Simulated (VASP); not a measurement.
# MgO (Fmm2) in VASP: notebook

MgO is run at these levels: PBE; tasks: relaxation of cell and atoms.

Everything below comes from runs of VASP 6.6.1. Logs are shortened: lines on timing, memory, paths and dates and some standing lists are left out, and cuts for length are marked.

### Step 1. The cell of the first run

The structure is orthorhombic, space group Fmm2 (No. 42). The conventional cell has a = 4.076 Å, b = 7.108 Å, c = 5.909 Å, α = 90.00°, β = 90.00°, γ = 90.00°. Mg (site symmetry m) has 2 Mg at 2.04 Å and 4 O at 2.04 to 2.35 Å within 2.7 Å. O (site symmetry m) has 1 O at 1.36 Å within 1.8 Å.

### Step 2. Relaxation of cell and atoms, PBE

The input, INCAR:

```
SYSTEM = MgO
PREC = Accurate
ENCUT = 600
EDIFF = 1E-6
ISMEAR = 0
SIGMA = 0.1
LREAL = .FALSE.
LASPH = .TRUE.
NELM = 100
ALGO = Normal
ISIF = 3
LWAVE = .FALSE.
LCHARG = .FALSE.
GGA = PE
IBRION = 2
NSW = 90
EDIFFG = -0.04
```

The input, KPOINTS:

```
Automatic mesh
0
G
  6 6 6
  0 0 0
```

The input, POSCAR:

```
MgO
1.0
    0.0000000000      3.5539112877      2.9547124076
    2.0379140627      0.0000000000      2.9547124076
    2.0379140627      3.5539112877      0.0000000000
Mg O
2 2
Direct
    0.2079371506      0.7079371506      0.2920628494
    0.7079371506      0.2079371506      0.7920628494
    0.1666666667      0.5000000000      0.8333333333
    0.5000000000      0.1666666667      0.5000000000
```

Potentials or basis: VASP PAW PBE potentials, release 64 (Mg, O).

Run with:

```sh
> cat potpaw_PBE.64/Mg/POTCAR potpaw_PBE.64/O/POTCAR > POTCAR
> mpirun -np 1 vasp_std > vasp.out
```

OUTCAR:

```text
SYSTEM = MgO
   PREC = Accurate
   ENCUT = 600
   EDIFF = 1E-6
   ISMEAR = 0
   LREAL = .FALSE.
   LASPH = .TRUE.
   NELM = 100
   ISIF = 3
   GGA = PE
   IBRION = 2
   NSW = 90
   EDIFFG = -0.04

 ion  position               nearest neighbor table
   1  0.208  0.708  0.292-   2 2.04   2 2.04   3 2.04   4 2.04   3 2.35   4 2.35   2 2.95   2 2.95
                             2 3.55   2 3.55
   2  0.708  0.208  0.792-   1 2.04   1 2.04   4 2.04   3 2.04   3 2.35   4 2.35   1 2.95   1 2.95
                             1 3.55   1 3.55
   3  0.167  0.500  0.833-   4 1.36   2 2.04   1 2.04   2 2.35   1 2.35
   4  0.500  0.167  0.500-   3 1.36   2 2.04   1 2.04   1 2.35   2 2.35

  LATTYP: Found a face centered orthorhombic cell.
 ALAT       =     4.0758281254
 B/A-ratio  =     1.4498709547
 C/A-ratio  =     1.7438965424

  Lattice vectors:

 A1 = (   0.0000000000,   3.5539112877,   2.9547124076)
 A2 = (  -2.0379140627,   3.5539112877,   0.0000000000)
 A3 = (  -2.0379140627,   0.0000000000,   2.9547124076)

Analysis of symmetry for initial positions (statically):
=====================================================================
 Subroutine PRICEL returns:
 Original cell was already a primitive cell.

 Routine SETGRP: Setting up the symmetry group for a
 face centered orthorhombic supercell.

 Subroutine GETGRP returns: Found  4 space group operations
 (whereof  4 operations were pure point group operations)
 out of a pool of  8 trial point group operations.

The static configuration has the point symmetry C_2v.

Analysis of symmetry for dynamics (positions and initial velocities):
=====================================================================
 Subroutine PRICEL returns:
 Original cell was already a primitive cell.

 Routine SETGRP: Setting up the symmetry group for a
 face centered orthorhombic supercell.

 Subroutine GETGRP returns: Found  4 space group operations
 (whereof  4 operations were pure point group operations)
 out of a pool of  8 trial point group operations.

The dynamic configuration has the point symmetry C_2v.

 Subroutine INISYM returns: Found  4 space group operations
 (whereof  4 operations are pure point group operations),
 and found     1 'primitive' translations

----------------------------------------------------------------------------------------

                                     Primitive cell

  volume of cell :      42.7994

  direct lattice vectors                    reciprocal lattice vectors
     0.000000000  3.553911288  2.954712408    -0.245348913  0.140690062  0.169221207
     2.037914063  0.000000000  2.954712408     0.245348913 -0.140690062  0.169221207
     2.037914063  3.553911288  0.000000000     0.245348913  0.140690062 -0.169221207

  length of vectors
     4.621754088  3.589348010  4.096752271     0.329583980  0.329583980  0.329583980

  position of ions in fractional coordinates (direct lattice)
     0.207937151  0.707937151  0.292062849
     0.707937151  0.207937151  0.792062849
     0.166666667  0.500000000  0.833333333
     0.500000000  0.166666667  0.500000000

  ion indices of the primitive-cell ions
   primitive index   ion index
                 1           1
                 2           2
                 3           3
                 4           4

----------------------------------------------------------------------------------------

 KPOINTS: Automatic mesh

Automatic generation of k-mesh.
 Grid dimensions read from file:
 generate k-points for:    6    6    6

 Generating k-lattice:

  Cartesian coordinates                     Fractional coordinates (reciprocal lattice)
    -0.040891485  0.023448344  0.028203535     0.166666667 -0.000000000 -0.000000000
     0.040891485 -0.023448344  0.028203535     0.000000000  0.166666667  0.000000000
     0.040891485  0.023448344 -0.028203535     0.000000000  0.000000000  0.166666667

  Length of vectors
     0.054930663  0.054930663  0.054930663

  Shift w.r.t. Gamma in fractional coordinates (k-lattice)
     0.000000000  0.000000000  0.000000000

 Subroutine IBZKPT returns following result:
 ===========================================

 Found     46 irreducible k-points:

 Following reciprocal coordinates:
            Coordinates               Weight
  0.000000  0.000000  0.000000      1.000000
  0.166667 -0.000000 -0.000000      8.000000
  0.333333 -0.000000 -0.000000      8.000000
  0.500000 -0.000000  0.000000      4.000000
  0.166667  0.166667  0.000000      2.000000
  0.333333  0.166667 -0.000000      8.000000
[... 16 lines left out ...]
 -0.166667  0.166667  0.166667      8.000000
  0.500000  0.333333  0.166667      4.000000
 [... further k-points ...]
   k-points           NKPTS =     46   k-points in BZ     NKDIM =     46   number of bands    NBANDS=     12
   number of dos      NEDOS =    301   number of ions     NIONS =      4
   total plane-waves  NPLWV =  43200
   dimension x,y,z NGX =    40 NGY =   30 NGZ =   36
   dimension x,y,z NGXF=    80 NGYF=   60 NGZF=   72
   ions per type =               2   2
   NGX,Y,Z   is equivalent  to a cutoff of  14.39, 13.89, 14.61 a.u.
   NGXF,Y,Z  is equivalent  to a cutoff of  28.78, 27.79, 29.22 a.u.
 SYSTEM =  MgO
   PREC   = accura    normal or accurate (medium, high low for compatibility)
   ISTART =      0    job   : 0-new  1-cont  2-samecut
   ICHARG =      2    charge: 1-file 2-atom 10-const
   ISPIN  =      1    spin polarized calculation?
   LNONCOLLINEAR =      F non collinear calculations
   LSORBIT =      F    spin-orbit coupling
   LASPH  =      T    aspherical Exc in radial PAW
   ENCUT  =  600.0 eV  44.10 Ry    6.64 a.u.   9.23  7.17  8.18*2*pi/ulx,y,z
   NELM   =    100;   NELMIN=  2; NELMDL= -5     # of ELM steps
   EDIFF  = 0.1E-05   stopping-criterion for ELM
   LREAL  =      F    real-space projection
   EDIFFG = -.4E-01   stopping-criterion for IOM
   NSW    =     90    number of steps for IOM
   IBRION =      2    ionic relax: 0-MD 1-quasi-New 2-CG
   NFREE  =      1    steps in history (QN), initial steepest desc. (CG)
   ISIF   =      3    stress and relaxation
   ISYM   =      2    0-nonsym 1-usesym 2-fastsym
   POTIM  = 0.5000    time-step for ionic-motion
   TEBEG  =    0.0;   TEEND  =   0.0 temperature during run
   PSTRESS=    0.0 pullay stress
   NELECT =      16.0000    total number of electrons
   NUPDOWN=      -1.0000    fix difference up-down
   EMIN   =  10.00;   EMAX   =-10.00  energy-range for DOS
   EFERMI =   0.00;   METHOD = LEGACY
   ISMEAR =     0;   SIGMA  =   0.10  broadening in eV -4-tet -1-fermi 0-gaus
   EFERMI_NEDOS =   21; number of points for ismear=-14 and -15
   IALGO  =     38    algorithm
   IMIX   =      4    mixing-type and parameters
     AMIX     =   0.40;   BMIX     =  1.00
     AMIX_MAG =   1.60;   BMIX_MAG =  1.00
  volume/ion in A,a.u.               =      10.70        72.21
  Fermi-wavevector in a.u.,A,eV,Ry     =   1.179331  2.228612 18.923267  1.390821
  Thomas-Fermi vector in A             =   2.315643
   LORBIT       =      0    0 simple, 1 ext, 2 COOP (PROOUT), +10 PAW based schemes
   GGA     = PE    functional components
   LHFCALC =     F    Hartree Fock is set to
   AEXX    =    0.0000 exact exchange contribution
   IVDW    =     0    specifies the selected vdW correction
   LEPSILON=     F    determine dielectric tensor
   LRPA    =     F    only Hartree local field effects (RPA)
 conjugate gradient relaxation of ions
 non-spin polarized calculation
 Gauss-broadening in eV      SIGMA  =   0.10
  energy-cutoff  :      600.00
  volume of cell :       42.80
 maximum number of plane-waves:      1442
 NGX is ok and might be reduce to    40
   NGX = 19   NGY = 15   NGZ = 17

--------------------------------------- Ionic step        1  -------------------------------------------

 number of electron      16.0000002 magnetization

 Free energy of the ion-electron system (eV)
  ---------------------------------------------------
  ext. energy  EPLUGINS =         0.00000000
  ---------------------------------------------------
  free energy    TOTEN  =       -10.60257182 eV

  energy without entropy =      -10.59983269  energy(sigma->0) =      -10.60120226

------------------------ aborting loop because EDIFF is reached ----------------------------------------

  FORCE on cell =-STRESS in cart. coord.  units (eV):
  Direction    XX          YY          ZZ          XY          YZ          ZX
  --------------------------------------------------------------------------------------
  -------------------------------------------------------------------------------------
  Total       30.1548230      4.8836267      3.0013627      0.0000000      0.0000000      0.0000000
  in kB     1128.8330214    182.8164975    112.3547391      0.0000000      0.0000000      0.0000000
  external PRESSURE =     474.6680860 kB  Pullay stress =       0.0000000 kB
[... 822 lines left out ...]
 k-point    24 :       0.5000    0.3333    0.1667
  band No.  band energies     occupation
      1     -14.6177      2.00000
      2     -13.8272      2.00000
      3      -1.7528      2.00000
      4      -1.2058      2.00000
      5      -0.8709      2.00000
      6       0.2578      2.00000
      7       1.5072      2.00000
      8       1.5757      2.00000
      9       6.9401      0.00000
     10       8.1508      0.00000
     11      11.5868      0.00000
     12      12.1626      0.00000

 [... further k-points ...]

[... ionic steps 4 to 21 ...]

--------------------------------------- Ionic step       22  -------------------------------------------

 number of electron      16.0000002 magnetization

------------------------ aborting loop because EDIFF is reached ----------------------------------------

  FORCE on cell =-STRESS in cart. coord.  units (eV):
  Direction    XX          YY          ZZ          XY          YZ          ZX
  --------------------------------------------------------------------------------------
  -------------------------------------------------------------------------------------
  Total        0.0195559      0.0440700     -0.1513994      0.0000000      0.0000000      0.0000000
  in kB        0.5467540      1.2321329     -4.2329051      0.0000000      0.0000000      0.0000000
  external PRESSURE =      -0.8180061 kB  Pullay stress =       0.0000000 kB
[... 61 lines left out ...]
  energy  without entropy=      -21.8532882961  energy(sigma->0) =      -21.85328830

--------------------------------------- Ionic step       24  -------------------------------------------

 number of electron      16.0000000 magnetization

 Free energy of the ion-electron system (eV)
  ---------------------------------------------------
  ext. energy  EPLUGINS =         0.00000000
  ---------------------------------------------------
  free energy    TOTEN  =       -21.85475572 eV

  energy without entropy =      -21.85475572  energy(sigma->0) =      -21.85475572

 E-fermi :   1.1055     XC(G=0):  -8.6584

 val. band max:        0.6642942695   @ k =   0.5000   0.5000   0.0000
 cond. band min:       2.4483070877   @ k =   0.0000   0.0000   0.0000
 fundamental gap:      1.7840128182
 Fermi energy:         1.1055409007

 k-point     1 :       0.0000    0.0000    0.0000
  band No.  band energies     occupation
      1     -16.0276      2.00000
      2     -14.7746      2.00000
      3      -2.3226      2.00000
      4      -2.3096      2.00000
      5      -0.7033      2.00000
      6       0.0230      2.00000
      7       0.1473      2.00000
      8       0.3467      2.00000
      9       2.4483      0.00000
     10       9.7889      0.00000
     11       9.8837      0.00000
     12       9.9389      0.00000
[... 376 lines left out ...]
  FREE ENERGIE OF THE ION-ELECTRON SYSTEM (eV)
  ---------------------------------------------------
  free  energy   TOTEN  =       -21.8547557243 eV

  energy  without entropy=      -21.8547557243  energy(sigma->0) =      -21.85475572

 reached required accuracy - stopping structural energy minimisation
```

It took 3.9 min on 1 thread of Intel Xeon 6975P-C (Granite Rapids), shared host; peak memory 0.22 GiB.

What came out:

| Quantity | Value |
| --- | --- |
| Free energy | -21.8548 eV |
| Relaxed volume | 14.31 Å³/atom |
| Relaxed cell | a = 4.622 Å, b = 4.589 Å, c = 3.956 Å, α = 65.01°, β = 64.13°, γ = 50.87° |
| Space group after relaxing (to 0.05 Å) | Pmmm (No. 47) |
| Energy gained by relaxing | 2813.0 meV/atom |
| Ionic steps | 24 |
| Pressure after relaxing | 0.1 GPa |
| Largest force after relaxing | 0.021 eV/Å |
| Band gap on the k mesh | 1.78 eV, indirect (least direct gap 2.10 eV) |

Forces in eV/Å, atoms in the order of the input:
```
Mg   0.000 -0.016  0.014
Mg   0.000  0.016  0.014
O   -0.002  0.000 -0.014
O    0.002  0.000 -0.014
```

The path:
| step | energy change (eV) | largest force (eV/Å) | pressure (GPa) | volume (Å³) |
| --- | --- | --- | --- | --- |
| 1 | 0.0000 | 5.3692 | 47.47 | 42.80 |
| 2 | -5.4522 | 1.1064 | -19.73 | 64.04 |
| 3 | -5.4936 | 1.3643 | -16.88 | 61.48 |
| 4 | -8.1961 | 1.2357 | -25.64 | 56.76 |
| 5 | -8.6372 | 1.1409 | -26.10 | 58.55 |
| 6 | -8.6973 | 2.5703 | 37.89 | 40.70 |
| 7 | -10.0908 | 1.2651 | -6.28 | 48.44 |
| 8 | -10.0950 | 1.2842 | -4.64 | 47.99 |
| 9 | -10.4727 | 0.6326 | 4.80 | 45.96 |
| 10 | -10.5175 | 0.7561 | 2.18 | 46.47 |
| 11 | -10.6116 | 0.6275 | 1.29 | 47.15 |
| 12 | -10.6681 | 0.9109 | 0.19 | 48.24 |
| 13 | -10.7282 | 0.9030 | 0.66 | 48.63 |
| 14 | -10.8919 | 0.8592 | 1.66 | 49.80 |
| 15 | -11.0716 | 0.8052 | 0.75 | 52.16 |
| 16 | -11.1771 | 0.1612 | 2.32 | 52.84 |
| 17 | -11.1786 | 0.2370 | 2.60 | 52.94 |
| 18 | -11.2073 | 0.2405 | 0.87 | 54.30 |
| 19 | -11.2256 | 0.2445 | -1.93 | 56.67 |
| 20 | -11.2425 | 0.1808 | -0.68 | 57.03 |
| 21 | -11.2456 | 0.1425 | 0.08 | 57.25 |
| 22 | -11.2477 | 0.1149 | -0.08 | 57.31 |
| 23 | -11.2507 | 0.0734 | -0.46 | 57.47 |
| 24 | -11.2522 | 0.0211 | 0.05 | 57.24 |

Final structure:
```cif
data_structure
_symmetry_space_group_name_H-M 'P 1'
_symmetry_Int_Tables_number 1
_cell_length_a 4.6223
_cell_length_b 4.5886
_cell_length_c 3.9558
_cell_angle_alpha 65.008
_cell_angle_beta 64.126
_cell_angle_gamma 50.866
_cell_volume 57.24
loop_
_atom_site_label
_atom_site_type_symbol
_atom_site_fract_x
_atom_site_fract_y
_atom_site_fract_z
_atom_site_occupancy
Mg1 Mg 0.14550 0.64510 0.35490 1
Mg2 Mg 0.64510 0.14550 0.85450 1
O1 O 0.14586 0.64608 0.85414 1
O2 O 0.64608 0.14586 0.35392 1
```

Levels at points of the mesh, in eV from the valence-band top:
```csv
k point,band 5,band 6,band 7,band 8,band 9,band 10,band 11,band 12
"(0.00, 0.00, 0.00)",-1.37,-0.64,-0.52,-0.32,1.78,9.12,9.22,9.27
"(0.50, 0.00, 0.00)",-1.96,-1.96,-1.29,-1.28,5.32,5.32,11.06,11.06
"(0.50, 0.50, 0.00)",-3.06,-0.59,-0.29,0.00,5.73,7.14,7.16,11.73
"(0.50, 0.00, 0.50)",-1.52,-0.69,-0.59,-0.34,4.92,6.42,7.34,10.27
"(0.00, 0.50, 0.50)",-1.60,-0.64,-0.63,-0.31,4.67,6.63,7.28,10.30
```

Caveat: the volume moved by over 15 % at a fixed basis, so the end points are rough.

(Part 1 of 2 ends here.)
